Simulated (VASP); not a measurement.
# Eu3Si: single point with PBEsol

Eu3Si:

```
CELL_PARAMETERS angstrom
4.77545 0.00000 0.00000
0.00000 4.77545 0.00000
0.00000 0.00000 4.77545
ATOMIC_POSITIONS crystal
Eu 0.00000 0.50000 0.50000
Eu 0.50000 0.50000 0.00000
Eu 0.50000 0.00000 0.50000
Si 0.00000 0.00000 0.00000
```

- Program: VASP 6.6.1
- Task: single point
- Functional: PBEsol
- Potentials or basis: VASP PAW PBE potentials, release 64 (Eu, Si)
- Cutoff: 520 eV
- k mesh: 6 × 6 × 6
- Occupations: gaussian, width 0.05 eV
- Spin: collinear spin, ferromagnetic start
- Starting moments: [7.65, 7.65, 7.65, 0.0] μB
- Dipole correction: no
- Further INCAR settings: ALGO = Normal; EDIFF = 1e-07; NBANDS = 40

| Item | Value |
| --- | --- |
| Pressure | -1.6 GPa |
| Net moment | 21.57 μB per cell |
| Site moments | Eu +6.68; Si -0.10 μB |
| Valence electrons inside the program's atomic spheres | Eu 14.79; Si 1.57 |

Levels at points of the mesh, in eV from the Fermi level:
Spin up:
```
           k point  band 34  band 35  band 36  band 37  band 38  band 39  band 40
(0.00, 0.00, 0.00)    -0.36    -0.36    -0.32    -0.32    -0.29    -0.29    -0.29
(0.50, 0.00, 0.00)    -0.37    -0.37    -0.32    -0.24    -0.24     0.19     0.79
(0.50, 0.50, 0.00)    -0.34    -0.32    -0.30    -0.28    -0.06     0.61     0.63
(0.50, 0.50, 0.50)    -0.30    -0.30    -0.30    -0.26    -0.11    -0.11    -0.11
```
Spin down:
```tsv
k point	band 14	band 15	band 16	band 17	band 18	band 19	band 20	band 21
(0.00, 0.00, 0.00)	-2.22	-0.29	-0.29	0.16	0.16	0.16	0.40	0.40
(0.50, 0.00, 0.00)	-2.98	-0.90	-0.90	-0.58	1.03	1.41	2.42	2.61
(0.50, 0.50, 0.00)	-1.92	-1.92	-1.48	0.88	1.34	1.34	2.04	2.51
(0.50, 0.50, 0.50)	-0.57	-0.57	-0.57	-0.42	-0.42	-0.42	2.97	3.17
```

Run time: 3.6 min on 1 thread of Intel(R) Xeon(R) 6975P-C (Granite Rapids), on a shared host, peak memory 0.33 GiB.

Caveat: the highest band isn't always empty, so the run may have too few bands; the PAW data sets were made with another functional, which shifts forces and pressure a little; spin-orbit coupling is left out, which moves the levels of the heavy elements; semilocal functionals describe open f shells poorly, which spoils levels, moments and volumes. The state reached can hang on the start; a lower one may exist.

Refining the calculation:

There is a warning in the output of the VASP run above:

```
Your highest band is occupied at some k-points! Unless you are
performing a calculation for an insulator or semiconductor, without
unoccupied bands, you have included TOO FEW BANDS!! Please increase
the parameter NBANDS in file INCAR to ensure that the highest band
is unoccupied at all k-points. It is always recommended to include
a few unoccupied bands to accelerate the convergence of
molecular-dynamics runs (even for insulators or semiconductors),
since the presence of unoccupied bands improves wavefunction
prediction and helps to suppress 'band-crossings'.
```

With 40 bands the highest one wasn't always empty. A run without an empty band can't tell whether further states should be occupied, and if they should, its results are off.

The run was repeated with this line in the INCAR, and nothing else changed:

```
NBANDS = 56
```

The warning no longer appears.

|  | first run | second run |
| --- | --- | --- |
| pressure (GPa) | -1.56 | -1.53 |
| size of the cell's net moment (μB) | 21.57 | 21.57 |

Here the values hardly move, which could only be known by checking.

Both runs used VASP 6.6.1, the later one in a build with local bug fixes. The second took 5.2 min on one core of an Intel Xeon 6975P-C, on a shared host.

The run was launched with:

```sh
cat potpaw_PBE.64/Eu/POTCAR potpaw_PBE.64/Si/POTCAR > POTCAR
mpirun -np 1 vasp_std > vasp.out
```
